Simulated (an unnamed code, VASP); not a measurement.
## GaP in two plane-wave programs

Wanted: the spread between two codes on one cell, functional and k mesh.

Main program and level: unnamed code; plane waves, with VASP 6.6.1 beside it; dielectric response at LDA.

## (1) The structure

The structure is cubic, space group F-43m (No. 216). Conventional cell: a = 5.451 Å, b = 5.451 Å, c = 5.451 Å, α = 90.00°, β = 90.00°, γ = 90.00°. Nearest to Ga lie 4 P at 2.36 Å. Nearest to P lie 4 Ga at 2.36 Å. Farther neighbours are not listed.

Structure file:

```xyz
2
Lattice="0.0000 2.7255 2.7255 2.7255 0.0000 2.7255 2.7255 2.7255 0.0000" Properties=species:S:1:pos:R:3 pbc="T T T"
Ga    0.0000    0.0000    0.0000
P     1.3627    1.3627    1.3627
```

## (2) VASP: dielectric response, LDA

The response to a field tests empty states and converges slowly with the mesh.

Lines of VASP's logs that name or quote its potential files are left out.

File INCAR:

```
SYSTEM = GaP
PREC = Accurate
ENCUT = 450
EDIFF = 1E-08
NELM = 120
ISMEAR = 0
SIGMA = 0.02
LREAL = .FALSE.
ALGO = Normal
GGA = CA
NBANDS = 15
LASPH = .TRUE.
LWAVE = .FALSE.
LCHARG = .FALSE.
KPAR = 16
LEPSILON = .TRUE.
```

File POSCAR:

```
GaP
1.0
    0.0000000000      2.7255000000      2.7255000000
    2.7255000000      0.0000000000      2.7255000000
    2.7255000000      2.7255000000      0.0000000000
Ga P
1 1
Direct
    0.0000000000      0.0000000000      0.0000000000
    0.2500000000      0.2500000000      0.2500000000
```

File KPOINTS:

```
Automatic mesh
0
Gamma
10 10 10
0 0 0
```

PAW data sets: Ga_d and P (LDA family, release 64).

Command:

```bash
mpirun -np 16 vasp_std
```

Numbers of over 12 decimals in the logs are rounded to 6 here.

The log of the run:

```text
[banner, memory and clock lines left out]
running   16 mpi-ranks, on    1 nodes
 distrk:  each k-point on    1 cores,   16 groups
 distr:  one band on    1 cores,    1 groups

 POSCAR found type information on POSCAR GaP
 POSCAR found :  2 types and       2 ions
|                                                                             |
|           W    W    AA    RRRRR   N    N  II  N    N   GGGG   !!!           |
|           W    W   A  A   R    R  NN   N  II  NN   N  G    G  !!!           |
|           W    W  A    A  R    R  N N  N  II  N N  N  G       !!!           |
|           W WW W  AAAAAA  RRRRR   N  N N  II  N  N N  G  GGG   !            |
|           WW  WW  A    A  R   R   N   NN  II  N   NN  G    G                |
|           W    W  A    A  R    R  N    N  II  N    N   GGGG   !!!           |
|                                                                             |
|     For optimal performance we recommend to set                             |
|       NCORE = 2 up to number-of-cores-per-socket                            |
|     NCORE specifies how many cores store one orbital (NPAR=cpu/NCORE).      |
|     This setting can greatly improve the performance of VASP for DFT.       |
|     The default, NCORE=1 might be grossly inefficient on modern             |
|     multi-core architectures or massively parallel machines. Do your [...]  |
|     Unfortunately you need to use the default for GW and RPA                |
|     calculations (for HF NCORE is supported but not extensively tested      |
|     yet).                                                                   |
|                                                                             |

 LDA part: xc-table for (Slater(with rela. corr.)+CA(PZ))
 , standard interpolation
 POSCAR, INCAR and KPOINTS ok, starting setup
 FFT: planning ... GRIDC
 FFT: planning ... GRID_SOFT
 FFT: planning ... GRID
 WAVECAR not read
 entering main loop
       N       E                     dE             d eps       ncg     rms          rms(c)
DAV:   1     0.752438022016E+02    0.75244E+02   -0.84985E+03  1450   0.158E+03
DAV:   2    -0.469409761403E+01   -0.79938E+02   -0.76556E+02  1613   0.298E+02
DAV:   3    -0.106507364773E+02   -0.59566E+01   -0.59340E+01  1725   0.663E+01
DAV:   4    -0.107581556816E+02   -0.10742E+00   -0.10736E+00  1819   0.966E+00
DAV:   5    -0.107603265153E+02   -0.21708E-02   -0.21707E-02  1824   0.118E+00    0.432E+00
DAV:   6    -0.104934638051E+02    0.26686E+00   -0.38058E-01  2198   0.108E+01    0.277E+00
DAV:   7    -0.104467315892E+02    0.46732E-01   -0.86333E-02  1822   0.210E+00    0.104E+00
DAV:   8    -0.104420040731E+02    0.47275E-02   -0.11680E-02  1823   0.125E+00    0.184E-01
DAV:   9    -0.104419758246E+02    0.28248E-04   -0.10118E-03  2096   0.427E-01    0.653E-02
DAV:  10    -0.104419765774E+02   -0.75276E-06   -0.49074E-05  2181   0.795E-02    0.269E-02
DAV:  11    -0.104419828698E+02   -0.62924E-05   -0.83614E-06  1716   0.442E-02    0.676E-03
DAV:  12    -0.104419826787E+02    0.19110E-06   -0.50672E-07  1786   0.750E-03    0.470E-03
DAV:  13    -0.104419826552E+02    0.23412E-07   -0.20427E-07  1865   0.444E-03    0.848E-04
DAV:  14    -0.104419826546E+02    0.65302E-09   -0.88732E-09  1234   0.117E-03
   1 F= -.10441983E+02 E0= -.10441983E+02  d E =-.169703E-21
 Linear response reoptimize wavefunctions to high precision
DAV:   1    -0.104419826546E+02   -0.16826E-10   -0.17285E-09  1495   0.394E-04
DAV:   2    -0.104419826546E+02   -0.35925E-10   -0.24683E-10   964   0.152E-04
 Linear response G [H, r] |phi>, progress :
  Direction:   1
       N       E                     dE             d eps       ncg     rms
RMM:   1    -0.404599616314E+02   -0.40460E+02    0.16880E+02  1641   0.234E+02
RMM:   2    -0.450590596279E+02   -0.45991E+01    0.25437E+01  2949   0.345E+01
RMM:   3    -0.521792861500E+02   -0.71202E+01   -0.17360E+01  2920   0.842E+00
RMM:   4    -0.503747423087E+02    0.18045E+01    0.28559E+00  3041   0.232E+00
RMM:   5    -0.507486383042E+02   -0.37390E+00   -0.73326E-01  3048   0.604E-01
RMM:   6    -0.506633936067E+02    0.85245E-01    0.12876E-01  3095   0.201E-01
RMM:   7    -0.506807971430E+02   -0.17404E-01   -0.44297E-02  3115   0.727E-02
RMM:   8    -0.506767798972E+02    0.40172E-02   -0.39636E-03  3151   0.298E-02
RMM:   9    -0.506761558722E+02    0.62403E-03    0.23100E-03  3141   0.131E-02
RMM:  10    -0.506764021096E+02   -0.24624E-03   -0.14629E-04  3109   0.682E-03
RMM:  11    -0.506764148558E+02   -0.12746E-04   -0.27223E-04  2744   0.409E-03
RMM:  12    -0.506763801194E+02    0.34736E-04    0.75439E-05  2364   0.287E-03
RMM:  13    -0.506763866067E+02   -0.64873E-05    0.10679E-05  2026   0.238E-03
RMM:  14    -0.506763891207E+02   -0.25140E-05   -0.14666E-05  1774   0.207E-03
[...]
RMM:  16    -0.525179727853E+02    0.96745E-08   -0.73573E-06  1525   0.149E-03
RMM:  17    -0.525179726113E+02    0.17393E-06   -0.56027E-06  1517   0.141E-03
RMM:  18    -0.525179726663E+02   -0.54947E-07   -0.56621E-06  1457   0.144E-03
 Linear response G [H, r] |phi>, progress :
  Direction:   3
       N       E                     dE             d eps       ncg     rms
RMM:   1    -0.351208157557E+02   -0.35121E+02    0.21143E+02  1627   0.226E+02
RMM:   2    -0.357643130389E+02   -0.64350E+00   -0.23832E+01  2842   0.319E+01
[...]
RMM:   4    -0.156302715123E+01   -0.34823E-03   -0.78781E-04  2977   0.137E-01
RMM:   5    -0.156303092947E+01   -0.37782E-05   -0.43367E-05  3002   0.422E-02
RMM:   6    -0.156303294374E+01   -0.20143E-05   -0.95651E-06  3030   0.136E-02
RMM:   7    -0.156303287287E+01    0.70872E-07    0.28234E-08  3021   0.466E-03
RMM:   8    -0.156303298122E+01   -0.10835E-06   -0.21555E-07  2964   0.166E-03
RMM:   9    -0.156303296752E+01    0.13697E-07    0.75280E-08  2724   0.582E-04
RMM:  10    -0.156303297675E+01   -0.92327E-08    0.18464E-10  2396   0.218E-04
 change of polarisation eV/A/(eV/A) component  2 :     1.739     3.126    -0.462
 dielectric tensor                  component  2 :     7.770    14.970    -2.064
 Linear response to external field (no local field effect), progress :
  Direction:   3
       N       E                     dE             d eps       ncg     rms          rms(c)
RMM:   1    -0.130841373332E+00   -0.13084E+00    0.20171E+00  1554   0.641E+00
RMM:   2    -0.611169975476E+00   -0.48033E+00   -0.63544E-02  2819   0.151E+00
RMM:   3    -0.613728569544E+00   -0.25586E-02   -0.13556E-02  2954   0.468E-01
RMM:   4    -0.613862717042E+00   -0.13415E-03   -0.41446E-04  2991   0.116E-01
RMM:   5    -0.613869629431E+00   -0.69124E-05   -0.29744E-05  2968   0.331E-02
RMM:   6    -0.613869560967E+00    0.68463E-07   -0.17978E-06  3003   0.113E-02
RMM:   7    -0.613869934511E+00   -0.37354E-06   -0.11727E-06  2937   0.390E-03
RMM:   8    -0.613869821344E+00    0.11317E-06    0.36966E-07  2791   0.147E-03
RMM:   9    -0.613869874527E+00   -0.53183E-07   -0.92017E-08  2494   0.543E-04
RMM:  10    -0.613869861954E+00    0.12573E-07    0.41107E-08  2142   0.230E-04
RMM:  11    -0.613869867958E+00   -0.60040E-08   -0.17919E-08  1462   0.106E-04
 change of polarisation eV/A/(eV/A) component  3 :     0.352    -0.462     1.228
 dielectric tensor                  component  3 :     1.573    -2.064     6.487
 Linear response to external field, progress :
  Direction:   1
       N       E                     dE             d eps       ncg     rms          rms(c)
RMM:   1    -0.143827437446E+00   -0.14383E+00    0.51254E+00  5615   0.825E+00
RMM:   2    -0.122145689565E+01   -0.10776E+01   -0.67581E-02 10215   0.176E+00    0.150E+00
RMM:   3    -0.117524799889E+01    0.46209E-01   -0.31408E-02 10304   0.102E+00    0.868E-01
RMM:   4    -0.119789006901E+01   -0.22642E-01   -0.27351E-02 10410   0.956E-01    0.157E-01
RMM:   5    -0.120474155136E+01   -0.68515E-02   -0.15258E-03 10692   0.277E-01    0.384E-02
RMM:   6    -0.120825456714E+01   -0.35130E-02   -0.14188E-04 10710   0.909E-02    0.279E-02
RMM:   7    -0.120832387637E+01   -0.69309E-04    0.10044E-06 10594   0.329E-02    0.231E-03
RMM:   8    -0.120849362877E+01   -0.16975E-03    0.25892E-06 10869   0.109E-02    0.849E-04
RMM:   9    -0.120846437963E+01    0.29249E-04    0.24236E-06 10916   0.426E-03    0.321E-04
RMM:  10    -0.120846354479E+01    0.83484E-06    0.13434E-06 10768   0.160E-03    0.122E-04
RMM:  11    -0.120845979538E+01    0.37494E-05    0.18976E-07 10647   0.687E-04    0.838E-05
RMM:  12    -0.120845859268E+01    0.12027E-05    0.24270E-07  8044   0.255E-04    0.313E-05
RMM:  13    -0.120845813517E+01    0.45751E-06    0.63490E-08  4813   0.120E-04    0.540E-06
 change of polarisation eV/A/(eV/A) component  1 :     2.289     0.719     0.376
 dielectric tensor                  component  1 :    11.230     3.212     1.681
 Linear response to external field, progress :
  Direction:   2
       N       E                     dE             d eps       ncg     rms          rms(c)
RMM:   1    -0.143826000911E+00   -0.14383E+00    0.51254E+00  5615   0.825E+00
RMM:   2    -0.122151291605E+01   -0.10777E+01   -0.67675E-02 10219   0.176E+00    0.150E+00
RMM:   3    -0.117525609580E+01    0.46257E-01   -0.31506E-02 10303   0.102E+00    0.867E-01
RMM:   4    -0.119787021445E+01   -0.22614E-01   -0.27328E-02 10405   0.956E-01    0.157E-01
RMM:   5    -0.120476858385E+01   -0.68984E-02   -0.17257E-03 10694   0.277E-01    0.383E-02
RMM:   6    -0.120825372869E+01   -0.34851E-02   -0.12412E-04 10708   0.909E-02    0.279E-02
RMM:   7    -0.120832385041E+01   -0.70122E-04   -0.56029E-06 10609   0.329E-02    0.231E-03
RMM:   8    -0.120849201933E+01   -0.16817E-03    0.68758E-06 10865   0.108E-02    0.855E-04
RMM:   9    -0.120846332705E+01    0.28692E-04    0.14661E-06 10921   0.426E-03    0.322E-04
RMM:  10    -0.120846258676E+01    0.74029E-06    0.12317E-06 10767   0.160E-03    0.122E-04
RMM:  11    -0.120845865213E+01    0.39346E-05    0.18986E-07 10611   0.686E-04    0.824E-05
RMM:  12    -0.120845745981E+01    0.11923E-05    0.19228E-07  8086   0.256E-04    0.297E-05
RMM:  13    -0.120845703879E+01    0.42101E-06    0.12813E-08  4791   0.120E-04    0.575E-06
 change of polarisation eV/A/(eV/A) component  2 :     0.665     2.289     0.366
 dielectric tensor                  component  2 :     2.971    11.230     1.636
 Linear response to external field, progress :
  Direction:   3
       N       E                     dE             d eps       ncg     rms          rms(c)
RMM:   1    -0.143355012686E+00   -0.14336E+00    0.51301E+00  5614   0.825E+00
RMM:   2    -0.122144980165E+01   -0.10781E+01   -0.67713E-02 10213   0.176E+00    0.150E+00
RMM:   3    -0.117525671186E+01    0.46193E-01   -0.31492E-02 10306   0.102E+00    0.868E-01
RMM:   4    -0.119788496858E+01   -0.22628E-01   -0.27308E-02 10407   0.956E-01    0.157E-01
RMM:   5    -0.120476325140E+01   -0.68783E-02   -0.17185E-03 10693   0.277E-01    0.384E-02
RMM:   6    -0.120825224364E+01   -0.34890E-02   -0.12579E-04 10711   0.908E-02    0.279E-02
RMM:   7    -0.120832338811E+01   -0.71144E-04   -0.30223E-06 10595   0.329E-02    0.231E-03
RMM:   8    -0.120849205501E+01   -0.16867E-03    0.66652E-06 10865   0.108E-02    0.847E-04
RMM:   9    -0.120846348423E+01    0.28571E-04    0.14011E-06 10913   0.425E-03    0.321E-04
RMM:  10    -0.120846254470E+01    0.93954E-06    0.11532E-06 10774   0.159E-03    0.121E-04
RMM:  11    -0.120845875036E+01    0.37943E-05    0.15360E-07 10640   0.686E-04    0.838E-05
RMM:  12    -0.120845754581E+01    0.12046E-05    0.19027E-07  8058   0.255E-04    0.305E-05
RMM:  13    -0.120845710532E+01    0.44049E-06    0.25628E-08  4814   0.119E-04    0.543E-06
 change of polarisation eV/A/(eV/A) component  3 :     0.546     0.549     2.289
 dielectric tensor                  component  3 :     2.442     2.452    11.230
 Born effective charges drift removed
```

Hardware: 16 MPI ranks of Intel Xeon Platinum 8488C (Sapphire Rapids), shared host.

Parts of OUTCAR (step 2):

```text
ion  position               nearest neighbor table
   1  0.000  0.000  0.000-   2 2.36   2 2.36   2 2.36   2 2.36
   2  0.250  0.250  0.250-   1 2.36   1 2.36   1 2.36   1 2.36

  LATTYP: Found a face centered cubic cell.
 ALAT       =     5.4510000000

 Subroutine GETGRP returns: Found 24 space group operations
 (whereof 24 operations were pure point group operations)

The static configuration has the point symmetry T_d .

 Found     47 irreducible k-points:

   k-points           NKPTS =     47   k-points in BZ     NKDIM =     47   number of bands    NBANDS=     15

   dimension x,y,z NGX =    28 NGY =   28 NGZ =   28
   dimension x,y,z NGXF=    56 NGYF=   56 NGZF=   56

   ENCUT  =  450.0 eV  33.07 Ry    5.75 a.u.   6.67  6.67  6.67*2*pi/ulx,y,z

   NELECT =      18.0000    total number of electrons

 k-points in reciprocal lattice and weights: Automatic mesh
   0.00000000  0.00000000  0.00000000       0.001
   0.10000000  0.00000000  0.00000000       0.008
   0.20000000  0.00000000  0.00000000       0.008
   0.30000000  0.00000000  0.00000000       0.008
   0.40000000  0.00000000  0.00000000       0.008
   0.50000000  0.00000000  0.00000000       0.004
   0.10000000  0.10000000  0.00000000       0.006
   0.20000000  0.10000000  0.00000000       0.024
   0.30000000  0.10000000  0.00000000       0.024
[...]
-0.30000000  0.40000000  0.20000000       0.024
  -0.30000000  0.50000000  0.20000000       0.012

 average (electrostatic) potential at core
       1 -66.5637       2 -84.6331

  Total       -0.6927317     -0.6927317     -0.6927317      0.0000000      0.0000000      0.0000000
  in kB      -27.4098779    -27.4098779    -27.4098779      0.0000000      0.0000000      0.0000000
  external PRESSURE =     -27.4098779 kB  Pullay stress =       0.0000000 kB

  energy-cutoff  :      450.00
  volume of cell :       40.49
      direct lattice vectors                 reciprocal lattice vectors
     0.000000000  2.725500000  2.725500000    -0.183452578  0.183452578  0.183452578
     2.725500000  0.000000000  2.725500000     0.183452578 -0.183452578  0.183452578
     2.725500000  2.725500000  0.000000000     0.183452578  0.183452578 -0.183452578

 POSITION                                       TOTAL-FORCE (eV/Angst)
 -----------------------------------------------------------------------------------
      0.00000      0.00000      0.00000        -0.000000     -0.000000      0.000000
      1.36275      1.36275      1.36275         0.000000      0.000000     -0.000000
 -----------------------------------------------------------------------------------
    total drift:                                0.000001      0.000001      0.000000

 MACROSCOPIC STATIC DIELECTRIC TENSOR (including local field effects in DFT)
 ------------------------------------------------------
          11.229661     0.000000     0.000000
           0.000000    11.229661    -0.000000
           0.000000     0.000000    11.229661
 ------------------------------------------------------

 PIEZOELECTRIC TENSOR (including local field effects)  for field in x, y, z        (C/m^2)
          XX          YY          ZZ          XY          YZ          ZX
  --------------------------------------------------------------------------------
  x     0.00000     0.00000     0.00000     0.00000    -0.78960     0.00000
  y    -0.00000     0.00000    -0.00000     0.00000     0.00000    -0.78960
  z     0.00000     0.00000    -0.00000    -0.78960     0.00000     0.00000

 BORN EFFECTIVE CHARGES (including local field effects) (in |e|, cummulative output)
 ---------------------------------------------------------------------------------
 ion    1
    1     2.13262    -0.00000    -0.00000
    2     0.00000     2.13262     0.00000
    3    -0.00000    -0.00000     2.13262
 ion    2
    1    -2.13262     0.00000     0.00000
    2    -0.00000    -2.13262    -0.00000
    3     0.00000     0.00000    -2.13262
```

## Going back: too coarse a k mesh for the dielectric tensor

The dielectric tensor of VASP's dielectric run in step 2 comes from a 10×10×10 mesh. It converges far more slowly with the k mesh than the energy does, because the transitions with the least energy weigh most and often lie in a small part of the zone. VASP doesn't warn of that, so only denser meshes can show it.

The rerun has a denser mesh.

KPOINTS:

```
Automatic mesh
0
Gamma
20 20 20
0 0 0
```

The runs side by side:

| run | k mesh | ε∞ xx | Born charge xx of the first Ga (e) | Born charge xx of the first P (e) |
| --- | --- | --- | --- | --- |
| first run | 10×10×10 | 11.230 | 2.133 | -2.133 |
| the same again | 10×10×10 | 11.230 | 2.133 | -2.133 |
| test | 15×15×15 | 10.876 | 2.115 | -2.115 |
| rerun | 20×20×20 | 10.843 | 2.114 | -2.114 |

The last two rows agree within 0.033 in ε∞ and 0.001 e, so these results are converged in this setting to about that. The first run was on 16 MPI ranks of Intel Xeon Platinum 8488C (Sapphire Rapids), shared host. The new runs used another build of VASP 6.6.1, on 16 MPI ranks of AMD EPYC (Zen 4) in a virtual machine, shared host.

ε∞ xx goes from 11.230 to 10.843 (-3.4 %). These values supersede the first ones. Other numbers and conclusions above still rest on the first settings, and may be off too.

[end of part 1 of 2]

[Lines on the potential files, build, host, timing and source positions are cut from VASP's logs without a mark.]

[Logs are printed without paths, hosts, clocks, repeated set-up lines and the standing remarks that a program may print on its own settings, such as how far it seeks lower states.]

[Hosts, paths, dates, database ids (printed as entryN), source tags and the programs' standing remarks are cut or masked in the printed files.]
